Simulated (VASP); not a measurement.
Runs of VASP 6.6.1 on MgB2. The structure is that of space group P6/mmm (No. 191), or close to it. The cells are those of the table. 

| potentials or basis | cell | cutoff (eV) | second run | gap on the mesh (eV) | pressure (GPa) |
| --- | --- | --- | --- | --- | --- |
| VASP PAW PBE potentials, release 64 (Mg, B) | a = 2.981, b = 2.981, c = 3.547 Å, angles 90.0, 90.0, 120.0°, 3 atoms | 520 | - | none | 11.1 |
| VASP PAW PBE potentials, release 64 (Mg_sv, B) | a = 3.165, b = 3.165, c = 3.468 Å, angles 90.0, 90.0, 120.0°, 3 atoms | 600 | valence_matched | none | -7.5 |
| VASP PAW PBE potentials, release 64 (Mg, B) | a = 3.119, b = 3.119, c = 3.500 Å, angles 90.0, 90.0, 120.0°, 3 atoms | 520 | - | none | (b) |
| VASP PAW PBE potentials, release 64 (Mg, B) | a = 3.027, b = 3.027, c = 3.564 Å, angles 90.0, 90.0, 120.0°, 3 atoms | 520 | - | none | 4.2 |
| VASP PAW PBE potentials, release 64 (Mg_sv, B) | a = 2.934, b = 2.934, c = 3.627 Å, angles 90.0, 90.0, 120.0°, 3 atoms | 600 | valence_matched | none | (a) |
| VASP PAW PBE potentials, release 64 (Mg, B) | a = 3.073, b = 3.073, c = 3.532 Å, angles 90.0, 90.0, 120.0°, 3 atoms | 520 | - | none | -0.2 |
| VASP PAW PBE potentials, release 64 (Mg, B) | a = 3.165, b = 3.165, c = 3.492 Å, angles 90.0, 90.0, 120.0°, 3 atoms | 520 | - | none | -8.3 |
| VASP PAW PBE potentials, release 64 (Mg, B) | a = 2.981, b = 2.981, c = 3.595 Å, angles 90.0, 90.0, 120.0°, 3 atoms | 520 | - | none | (c) |

Alike in all rows: task single point; level PBE; no spin polarisation; k mesh 15 × 15 × 12; smearing gaussian 0.1 eV.

Question: Estimate the missing entries.

Answer: (a) 15.2; (b) -4.2; (c) 9.3.

Caveats: the cutoff is under 1.25 times the usual one of these potentials, so pressure, stress and relaxed cells hold a basis-set (Pulay) error (some runs).

A gap of «none» marks levels without a gap at the run's occupations.

The runs don't all hold the same shells in valence.

Follow-up:

There is a fault in the input of some of the VASP runs behind these results. With these potentials the plane-wave cutoff is too low for an accurate stress. An incomplete basis shows most in the stress, where it acts as a false pressure (Pulay stress), and so also in a relaxed cell. The usual choice for stresses is about 1.3 times the largest ENMAX.

Each run in the table below was done again with the change shown and all else as before. No other runs are compared here.

| run | change | quantity | first run | second run |
| --- | --- | --- | --- | --- |
| MgB2, PBE, 15×15×12 mesh, Mg_sv, input cell of 9.02 Å³ per atom | ENCUT 600 → 650 | pressure (GPa) | 15.15 | 14.95 |
| MgB2, PBE, 15×15×12 mesh, Mg_sv, input cell of 10.03 Å³ per atom | ENCUT 600 → 650 | pressure (GPa) | -7.52 | -7.69 |

As far as this setting goes, the second runs' values are the better ones. The other settings and the input cells are as before, and weren't tested. What the text above works out from the first values needs another look.

All runs used VASP 6.6.1, the later ones in a build with local bug fixes that don't change this comparison. The second runs took 32 s to 40 s each on one core of an Intel Xeon, on a shared host.

Launch command of the runs: `mpirun -np 1 vasp_std > vasp.out`
